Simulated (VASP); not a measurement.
# Mg (P6_3/mmc) in VASP: a series of runs

Runs on Mg. Level: LDA. Tasks: relaxation of cell and atoms.

Everything below comes from runs of VASP 6.6.1. Logs are shortened: lines on timing, memory, paths and dates and some standing lists are left out, and cuts for length are marked.

## 1. The cell of the first run

The structure is hexagonal, space group P6_3/mmc (No. 194). The conventional cell has a = 3.209 Å, b = 3.209 Å, c = 5.210 Å, α = 90.00°, β = 90.00°, γ = 120.00°. Within 4.2 Å of Mg (site symmetry -6m2) lie 12 Mg at 3.20 to 3.21 Å.

## 2. Relaxation of cell and atoms, LDA

INCAR reads:

```
  PREC = Accurate
  ENCUT = 600
  EDIFF = 1E-7
  ISMEAR = 0
  SIGMA = 0.1
  LREAL = F
  LASPH = T
  NELM = 120
  ALGO = Normal
  ISIF = 3
  LWAVE = F
  LCHARG = F
  IBRION = 2
  NSW = 80
  EDIFFG = -0.02
  GGA_COMPAT = F
  NELMIN = 4
```

KPOINTS reads:

```
regular mesh
0
Gamma
  7 7 4
```

POSCAR reads:

```
Mg
1.0
    3.2093000000      0.0000000000      0.0000000000
   -1.6046500000      2.7793400000      0.0000000000
    0.0000000000      0.0000000000      5.2103000000
Mg
2
Direct
    0.3333333333      0.6666666667      0.2500000000
    0.6666666667      0.3333333333      0.7500000000
```

Potentials or basis: VASP PAW LDA potentials, release 64 (Mg_sv).

The run is started by

```bash
$ cat potpaw_LDA.64/Mg_sv/POTCAR > POTCAR
$ mpirun -np 1 vasp_std > vasp.out
```

OUTCAR:

```text
PREC = Accurate
   ENCUT = 600
   EDIFF = 1E-7
   ISMEAR = 0
   LREAL = F
   LASPH = T
   NELM = 120
   ISIF = 3
   IBRION = 2
   NSW = 80
   EDIFFG = -0.02
   NELMIN = 4

 ion  position               nearest neighbor table
   1  0.333  0.667  0.250-
   2  0.667  0.333  0.750-

  LATTYP: Found a hexagonal cell.
 ALAT       =     3.2093000000
 C/A-ratio  =     1.6235004518

  Lattice vectors:

 A1 = (   3.2093000000,   0.0000000000,   0.0000000000)
 A2 = (  -1.6046500000,   2.7793400000,   0.0000000000)
 A3 = (   0.0000000000,   0.0000000000,   5.2103000000)

Analysis of symmetry for initial positions (statically):
=====================================================================
 Subroutine PRICEL returns:
 Original cell was already a primitive cell.

 Routine SETGRP: Setting up the symmetry group for a
 hexagonal supercell.

 Subroutine GETGRP returns: Found 24 space group operations
 (whereof 12 operations were pure point group operations)
 out of a pool of 24 trial point group operations.

The static configuration has the point symmetry D_3d.
 The point group associated with its full space group is D_6h.

Analysis of symmetry for dynamics (positions and initial velocities):
=====================================================================
 Subroutine PRICEL returns:
 Original cell was already a primitive cell.

 Routine SETGRP: Setting up the symmetry group for a
 hexagonal supercell.

 Subroutine GETGRP returns: Found 24 space group operations
 (whereof 12 operations were pure point group operations)
 out of a pool of 24 trial point group operations.

The dynamic configuration has the point symmetry D_3d.
 The point group associated with its full space group is D_6h.

 Subroutine INISYM returns: Found 24 space group operations
 (whereof 12 operations are pure point group operations),
 and found     1 'primitive' translations

----------------------------------------------------------------------------------------

                                     Primitive cell

  volume of cell :      46.4745

  direct lattice vectors                    reciprocal lattice vectors
     3.209300000  0.000000000  0.000000000     0.311594429  0.179898825  0.000000000
    -1.604650000  2.779340000  0.000000000     0.000000000  0.359797650  0.000000000
     0.000000000  0.000000000  5.210300000     0.000000000  0.000000000  0.191927528

  length of vectors
     3.209300000  3.209304046  5.210300000     0.359798103  0.359797650  0.191927528

  position of ions in fractional coordinates (direct lattice)
     0.333333333  0.666666667  0.250000000
     0.666666667  0.333333333  0.750000000

  ion indices of the primitive-cell ions
   primitive index   ion index
                 1           1
                 2           2

----------------------------------------------------------------------------------------

 KPOINTS: regular mesh

Automatic generation of k-mesh.
 Grid dimensions read from file:
 generate k-points for:    7    7    4

 Generating k-lattice:

  Cartesian coordinates                     Fractional coordinates (reciprocal lattice)
     0.044513490  0.025699832  0.000000000     0.142857143  0.000000000  0.000000000
     0.000000000  0.051399664  0.000000000     0.000000000  0.142857143  0.000000000
     0.000000000  0.000000000  0.047981882     0.000000000  0.000000000  0.250000000

  Length of vectors
     0.051399729  0.051399664  0.047981882

  Shift w.r.t. Gamma in fractional coordinates (k-lattice)
     0.000000000  0.000000000  0.000000000

 Subroutine IBZKPT returns following result:
 ===========================================

 Found     24 irreducible k-points:

 Following reciprocal coordinates:
            Coordinates               Weight
  0.000000  0.000000  0.000000      1.000000
  0.142857  0.000000  0.000000      6.000000
  0.285714 -0.000000  0.000000      6.000000
  0.428571 -0.000000  0.000000      6.000000
  0.142857  0.142857  0.000000      6.000000
  0.285714  0.142857  0.000000     12.000000
[... 16 lines left out ...]
  0.428571  0.142857  0.500000      6.000000
  0.285714  0.285714  0.500000      6.000000
   k-points           NKPTS =     24   k-points in BZ     NKDIM =     24   number of bands    NBANDS=     14
   number of dos      NEDOS =    301   number of ions     NIONS =      2
   total plane-waves  NPLWV =  32928
   dimension x,y,z NGX =    28 NGY =   28 NGZ =   42
   dimension x,y,z NGXF=    56 NGYF=   56 NGZF=   84
   ions per type =               2
   NGX,Y,Z   is equivalent  to a cutoff of  14.50, 14.50, 13.40 a.u.
   NGXF,Y,Z  is equivalent  to a cutoff of  29.01, 29.01, 26.80 a.u.
 SYSTEM =  unknown system
   PREC   = accura    normal or accurate (medium, high low for compatibility)
   ISTART =      0    job   : 0-new  1-cont  2-samecut
   ICHARG =      2    charge: 1-file 2-atom 10-const
   ISPIN  =      1    spin polarized calculation?
   LNONCOLLINEAR =      F non collinear calculations
   LSORBIT =      F    spin-orbit coupling
   LASPH  =      T    aspherical Exc in radial PAW
   ENCUT  =  600.0 eV  44.10 Ry    6.64 a.u.   6.41  6.41 10.41*2*pi/ulx,y,z
   NELM   =    120;   NELMIN=  4; NELMDL= -5     # of ELM steps
   EDIFF  = 0.1E-06   stopping-criterion for ELM
   LREAL  =      F    real-space projection
   EDIFFG = -.2E-01   stopping-criterion for IOM
   NSW    =     80    number of steps for IOM
   IBRION =      2    ionic relax: 0-MD 1-quasi-New 2-CG
   NFREE  =      1    steps in history (QN), initial steepest desc. (CG)
   ISIF   =      3    stress and relaxation
   ISYM   =      2    0-nonsym 1-usesym 2-fastsym
   POTIM  = 0.5000    time-step for ionic-motion
   TEBEG  =    0.0;   TEEND  =   0.0 temperature during run
   PSTRESS=    0.0 pullay stress
   NELECT =      20.0000    total number of electrons
   NUPDOWN=      -1.0000    fix difference up-down
   EMIN   =  10.00;   EMAX   =-10.00  energy-range for DOS
   EFERMI =   0.00;   METHOD = LEGACY
   ISMEAR =     0;   SIGMA  =   0.10  broadening in eV -4-tet -1-fermi 0-gaus
   EFERMI_NEDOS =   21; number of points for ismear=-14 and -15
   IALGO  =     38    algorithm
   IMIX   =      4    mixing-type and parameters
     AMIX     =   0.40;   BMIX     =  1.00
     AMIX_MAG =   1.60;   BMIX_MAG =  1.00
  volume/ion in A,a.u.               =      23.24       156.81
  Fermi-wavevector in a.u.,A,eV,Ry     =   1.235985  2.335673 20.785067  1.527659
  Thomas-Fermi vector in A             =   2.370612
   LORBIT       =      0    0 simple, 1 ext, 2 COOP (PROOUT), +10 PAW based schemes
   GGA     = CA    functional components
   LHFCALC =     F    Hartree Fock is set to
   AEXX    =    0.0000 exact exchange contribution
   IVDW    =     0    specifies the selected vdW correction
   LEPSILON=     F    determine dielectric tensor
   LRPA    =     F    only Hartree local field effects (RPA)
 conjugate gradient relaxation of ions
 non-spin polarized calculation
 Gauss-broadening in eV      SIGMA  =   0.10
  energy-cutoff  :      600.00
  volume of cell :       46.47
 maximum number of plane-waves:      1565
 NGX is ok and might be reduce to    28
   NGX = 13   NGY = 13   NGZ = 21

--------------------------------------- Ionic step        1  -------------------------------------------

 number of electron      19.9999995 magnetization

 Free energy of the ion-electron system (eV)
  ---------------------------------------------------
  ext. energy  EPLUGINS =         0.00000000
  ---------------------------------------------------
  free energy    TOTEN  =        -3.56726089 eV

  energy without entropy =       -3.56234591  energy(sigma->0) =       -3.56480340

------------------------ aborting loop because EDIFF is reached ----------------------------------------

  FORCE on cell =-STRESS in cart. coord.  units (eV):
  Direction    XX          YY          ZZ          XY          YZ          ZX
  --------------------------------------------------------------------------------------
  -------------------------------------------------------------------------------------
  Total       -1.0400392     -1.0400427     -0.2303059      0.0000000      0.0000000      0.0000000
  in kB      -35.8546575    -35.8547781     -7.9396413      0.0000000      0.0000000      0.0000000
  external PRESSURE =     -26.5496923 kB  Pullay stress =       0.0000000 kB
[... 89 lines left out ...]
  FREE ENERGIE OF THE ION-ELECTRON SYSTEM (eV)
  ---------------------------------------------------
  free  energy   TOTEN  =        -3.6076882315 eV

  energy  without entropy=       -3.6018148594  energy(sigma->0) =       -3.60475155

[... ionic steps 4 to 7 ...]

--------------------------------------- Ionic step        8  -------------------------------------------

 number of electron      19.9999965 magnetization

------------------------ aborting loop because EDIFF is reached ----------------------------------------

  FORCE on cell =-STRESS in cart. coord.  units (eV):
  Direction    XX          YY          ZZ          XY          YZ          ZX
  --------------------------------------------------------------------------------------
  -------------------------------------------------------------------------------------
  Total       -0.0606601     -0.0606603      0.0187847      0.0000000      0.0000000      0.0000000
  in kB       -2.2486082     -2.2486151      0.6963305      0.0000000      0.0000000      0.0000000
  external PRESSURE =      -1.2669643 kB  Pullay stress =       0.0000000 kB
[... 57 lines left out ...]
  energy  without entropy=       -3.6062339617  energy(sigma->0) =       -3.60846794

--------------------------------------- Ionic step       10  -------------------------------------------

 number of electron      19.9999968 magnetization

 Free energy of the ion-electron system (eV)
  ---------------------------------------------------
  ext. energy  EPLUGINS =         0.00000000
  ---------------------------------------------------
  free energy    TOTEN  =        -3.61077556 eV

  energy without entropy =       -3.60642615  energy(sigma->0) =       -3.60860085

 E-fermi :   2.5742     XC(G=0):  -9.1821

 val. band max:        2.5164472136   @ k =   0.4286   0.1429   0.5000
 cond. band min:       2.6549735273   @ k =   0.4286  -0.0000   0.2500
 fundamental gap:      0.1385263136
 Fermi energy:         2.5742209785

 k-point     1 :       0.0000    0.0000    0.0000
  band No.  band energies     occupation
      1     -72.5560      2.00000
      2     -72.5527      2.00000
      3     -40.0734      2.00000
      4     -40.0374      2.00000
      5     -40.0331      2.00000
      6     -40.0331      2.00000
      7     -40.0284      2.00000
      8     -40.0284      2.00000
      9      -4.6351      2.00000
     10       0.5240      2.00000
     11       0.7799      2.00000
     12      14.1323      0.00000
     13      14.4121      0.00000
     14      14.4121      0.00000
[... 418 lines left out ...]
  FREE ENERGIE OF THE ION-ELECTRON SYSTEM (eV)
  ---------------------------------------------------
  free  energy   TOTEN  =        -3.6107755596 eV

  energy  without entropy=       -3.6064261464  energy(sigma->0) =       -3.60860085

 reached required accuracy - stopping structural energy minimisation
```

Run time: 61 s. Hardware: 1 thread of AMD EPYC 9R45 (Zen 5), shared host; peak memory 0.13 GiB.

What came out:

```yaml
Free_energy: -3.6108 eV
Relaxed_volume: 21.53 Å³/atom
Relaxed_cell: a = 3.072 Å, b = 3.072 Å, c = 5.268 Å, α = 90.00°, β = 90.00°, γ = 120.00°
Space_group_after_relaxing_to_0.1_Å: P6_3/mmc (No. 194)
Energy_gained_by_relaxing: 21.8 meV/atom
Ionic_steps: 10
Pressure_after_relaxing: 0.0 GPa
Band_gap_on_the_k_mesh: zero (bands 10 and 11 overlap by 2.48 eV)
```

Stress tensor (GPa, compression positive):
```
 0.09  0.00  0.00
 0.00  0.09  0.00
 0.00  0.00 -0.13
```

Step by step:
| step | energy change (eV) | largest force (eV/Å) | pressure (GPa) | volume (Å³) |
| --- | --- | --- | --- | --- |
| 1 | 0.0000 | 0.0000 | -2.65 | 46.47 |
| 2 | -0.0361 | 0.0000 | -0.85 | 43.93 |
| 3 | -0.0404 | 0.0000 | 0.05 | 42.89 |
| 4 | -0.0405 | 0.0000 | 0.25 | 42.72 |
| 5 | -0.0405 | 0.0000 | 0.13 | 42.80 |
| 6 | -0.0416 | 0.0000 | 0.05 | 42.92 |
| 7 | -0.0434 | 0.0000 | -0.20 | 43.29 |
| 8 | -0.0434 | 0.0000 | -0.13 | 43.22 |
| 9 | -0.0434 | 0.0000 | -0.16 | 43.26 |
| 10 | -0.0435 | 0.0000 | 0.02 | 43.05 |

Final structure:
```
CELL_PARAMETERS angstrom
3.07201 0.00000 0.00000
-1.53600 2.66044 0.00000
0.00000 0.00000 5.26771
ATOMIC_POSITIONS crystal
Mg 0.33333 0.66667 0.25000
Mg 0.66667 0.33333 0.75000
```

Caveat: the cutoff is under 1.25 times the usual one of these potentials, so pressure, stress and relaxed cells hold a basis-set (Pulay) error.

## 3. Relaxation of cell and atoms, LDA

Edit INCAR of step 2 so:

```diff
@@ -1,3 +1,3 @@
   PREC = Accurate
-  ENCUT = 600
+  ENCUT = 750
   EDIFF = 1E-7
```

KPOINTS is that of step 2.

POSCAR is that of step 2.

Potentials or basis: VASP PAW LDA potentials, release 64 (Mg_sv).

The run is started by

```bash
$ cat potpaw_LDA.64/Mg_sv/POTCAR > POTCAR
$ mpirun -np 1 vasp_std > vasp.out
```

Run time: 85 s. Hardware: 1 thread of AMD EPYC 7R13 (Zen 3), shared host; peak memory 0.14 GiB.

It converged, with:

```yaml
Free_energy: -3.5905 eV
Relaxed_volume: 21.53 Å³/atom
Relaxed_cell: a = 3.077 Å, b = 3.077 Å, c = 5.252 Å, α = 90.00°, β = 90.00°, γ = 120.00°
Space_group_after_relaxing_to_0.1_Å: P6_3/mmc (No. 194)
Energy_gained_by_relaxing: 22.8 meV/atom
Ionic_steps: 9
Pressure_after_relaxing: 0.0 GPa
Band_gap_on_the_k_mesh: zero (bands 10 and 11 overlap by 2.47 eV)
```

The path:
| step | energy change (eV) | largest force (eV/Å) | pressure (GPa) | volume (Å³) |
| --- | --- | --- | --- | --- |
| 1 | 0.0000 | 0.0000 | -2.96 | 46.47 |
| 2 | -0.0407 | 0.0000 | -0.66 | 43.64 |
| 3 | -0.0430 | 0.0000 | 0.09 | 42.89 |
| 4 | -0.0431 | 0.0000 | 0.19 | 42.82 |
| 5 | -0.0439 | 0.0000 | 0.07 | 42.93 |
| 6 | -0.0456 | 0.0000 | -0.18 | 43.25 |
| 7 | -0.0456 | 0.0000 | 0.07 | 43.04 |
| 8 | -0.0457 | 0.0000 | -0.07 | 43.14 |
| 9 | -0.0457 | 0.0000 | 0.02 | 43.06 |

Final structure:
```cif
data_structure
_symmetry_space_group_name_H-M 'P 1'
_symmetry_Int_Tables_number 1
_cell_length_a 3.0768
_cell_length_b 3.0768
_cell_length_c 5.2517
_cell_angle_alpha 90.000
_cell_angle_beta 90.000
_cell_angle_gamma 120.000
_cell_volume 43.06
loop_
_atom_site_label
_atom_site_type_symbol
_atom_site_fract_x
_atom_site_fract_y
_atom_site_fract_z
_atom_site_occupancy
Mg1 Mg 0.33333 0.66667 0.25000 1
Mg2 Mg 0.66667 0.33333 0.75000 1
```

Levels at points of the mesh, in eV from the Fermi level:
| k point | band 8 | band 9 | band 10 | band 11 | band 12 | band 13 |
| --- | --- | --- | --- | --- | --- | --- |
| (0.00, 0.00, 0.00) | -42.58 | -7.20 | -2.01 | -1.75 | 11.64 | 11.81 |
| (0.00, 0.00, 0.50) | -42.58 | -5.84 | -5.84 | 4.43 | 4.43 | 12.50 |

LDA usually gives volumes a few per cent too small. Zero-point motion and thermal expansion aren't in these numbers.

The «fundamental gap» in VASP's log is the distance between the sampled levels on either side of the Fermi energy, which even a metal has on a finite mesh.

A second look at the settings:

A setting needs another look in one of the VASP runs behind these results (Mg, LDA, 7×7×4 mesh, Mg_sv). ENCUT = 600 eV leaves little margin over the default cutoff (ENMAX) of the Mg_sv potential. An incomplete basis shows most in the stress, where it acts as a false pressure (Pulay stress), and so also in a relaxed cell. The usual choice for stresses is about 1.3 times the largest ENMAX.

The run was repeated with this line in the INCAR, all else as before:

```
ENCUT = 650
```

|  | first run | second run |
| --- | --- | --- |
| relaxed volume per atom (Å³) | 21.53 | 21.49 |
| relaxed length of the first cell vector (Å) | 3.072 | 3.074 |
| relaxed length of the third cell vector (Å) | 5.268 | 5.252 |

Here the values hardly move, which could only be known by checking.

Both runs used VASP 6.6.1, the later one in a build with local bug fixes that don't change this comparison. The second took 56 s on one core of an Intel Xeon 6975P-C, on a shared host.
